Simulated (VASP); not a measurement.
The system is InSbO2.

```
CELL_PARAMETERS angstrom
3.34837 -0.00525 -0.04354
-1.67873 2.90577 0.03539
-0.17739 0.06408 13.78377
ATOMIC_POSITIONS crystal
In 0.05052 0.98156 0.00374
In 0.97106 0.03961 0.50109
Sb 0.33800 0.60679 0.27261
Sb 0.62221 0.33650 0.74502
O 0.33437 0.68511 0.08350
O 0.70048 0.37753 0.58185
O 0.32096 0.63522 0.40638
O 0.69885 0.33244 0.91204
```

The cell was built by a generator and needn't be a form met in nature.

```yaml
Program: VASP 6.6.1
Task: relaxation of cell and atoms
Functional: PBE
Potentials_or_basis: VASP PAW PBE potentials, release 64 (In_d, Sb, O)
Cutoff: 520 eV
k_mesh: 8 × 8 × 2
Occupations: gaussian, width 0.15 eV
Spin: no spin polarisation
```

At the start: pressure 4.3 GPa; volume 16.75 Å³/atom.

**Question.** How do energy, volume and symmetry change on relaxing?

**Answer.** Over 27 steps the energy falls by 177.7 meV/atom and the volume is 16.51 Å³/atom (-1.4 %); space group Cmc2_1 (No. 36, to 0.05 Å).

The path:
| step | energy change (eV) | largest force (eV/Å) | pressure (GPa) | volume (Å³) |
| --- | --- | --- | --- | --- |
| 1 | 0.0000 | 6.3403 | 4.25 | 133.96 |
| 2 | -0.6363 | 1.0780 | -7.24 | 142.61 |
| 3 | -0.9304 | 0.8785 | -4.52 | 138.30 |
| 4 | -1.2466 | 0.7190 | 1.31 | 130.69 |
| 5 | -1.2522 | 0.6849 | 2.45 | 129.55 |
| 6 | -1.3449 | 0.3719 | 0.52 | 131.51 |
| 7 | -1.3532 | 0.3899 | -0.17 | 132.32 |
| 8 | -1.3780 | 0.2001 | -0.33 | 132.37 |
| 9 | -1.3822 | 0.2009 | -0.34 | 132.40 |
| 10 | -1.3942 | 0.1929 | 0.29 | 131.66 |
| 11 | -1.3927 | 0.2249 | 1.46 | 130.43 |
| 12 | -1.3969 | 0.1887 | 0.90 | 131.03 |
| 13 | -1.4038 | 0.1558 | 0.44 | 131.62 |
| 14 | -1.4061 | 0.1846 | -0.25 | 132.37 |
| 15 | -1.4117 | 0.1163 | -0.30 | 132.33 |
| 16 | -1.4156 | 0.1130 | -0.26 | 132.25 |
| 17 | -1.4180 | 0.0789 | 0.32 | 131.71 |
| 18 | -1.4180 | 0.0791 | 0.32 | 131.65 |
| 19 | -1.4195 | 0.0571 | -0.01 | 132.04 |
| 20 | -1.4195 | 0.0614 | -0.16 | 132.25 |
| 21 | -1.4204 | 0.0440 | -0.18 | 132.25 |
| 22 | -1.4205 | 0.0520 | -0.20 | 132.24 |
| 23 | -1.4212 | 0.0419 | 0.25 | 131.74 |
| 24 | -1.4212 | 0.0483 | 0.19 | 131.83 |
| 25 | -1.4218 | 0.0431 | 0.07 | 131.94 |
| 26 | -1.4218 | 0.0473 | 0.06 | 131.96 |
| 27 | -1.4220 | 0.0174 | -0.06 | 132.10 |

Final structure:
```xyz
8
Lattice="3.3454 0.0020 -0.0009 -1.6713 2.8965 0.0034 -0.0040 0.0088 13.6282" Properties=species:S:1:pos:R:3 pbc="T T T"
In   -1.6116    2.8729    0.0132
In    3.3139    0.0251    6.8238
Sb    0.0282    1.9289    3.4185
Sb    1.6763    0.9787   10.2312
O     0.0586    1.9072    1.1338
O     1.6449    0.9902    7.9461
O    -0.0230    1.9503    5.7084
O     1.7257    0.9565   12.5184
```

Run time: the PBE cell relaxation behind this (8 atoms in its input) needed 14 min of wall time on 4 MPI ranks of AMD EPYC 7R13 (Zen 3). The command was `mpirun -np 4 vasp_std > vasp.out`. The host was shared with other jobs, which can slow a run.

Refining the calculation:

There is a warning in the output of the VASP run above:

```
You have a (more or less) 'small supercell' and for smaller cells
it is recommended to use the reciprocal-space projection scheme!
The real-space optimization is not efficient for small cells and it
is also less accurate ...
Therefore, set LREAL=.FALSE. in the INCAR file.
```

LREAL = Auto evaluates the projectors on a real-space grid. That approximation is meant to save time in large cells, and LREAL = .FALSE. avoids its error.

The run was repeated with this line in the INCAR, and nothing else changed:

```
LREAL = .FALSE.
```

The warning no longer appears.

|  | first run | second run |
| --- | --- | --- |
| relaxed volume per atom (Å³) | 16.51 | 16.48 |
| relaxed length of the first cell vector (Å) | 3.345 | 3.342 |
| relaxed length of the third cell vector (Å) | 13.628 | 13.623 |

Here the values hardly move, which could only be known by checking.

Both runs used VASP 6.6.1, the later one in a build with local bug fixes. The second took 37 min on one core of an Intel Xeon Platinum 8259CL, on a shared host.
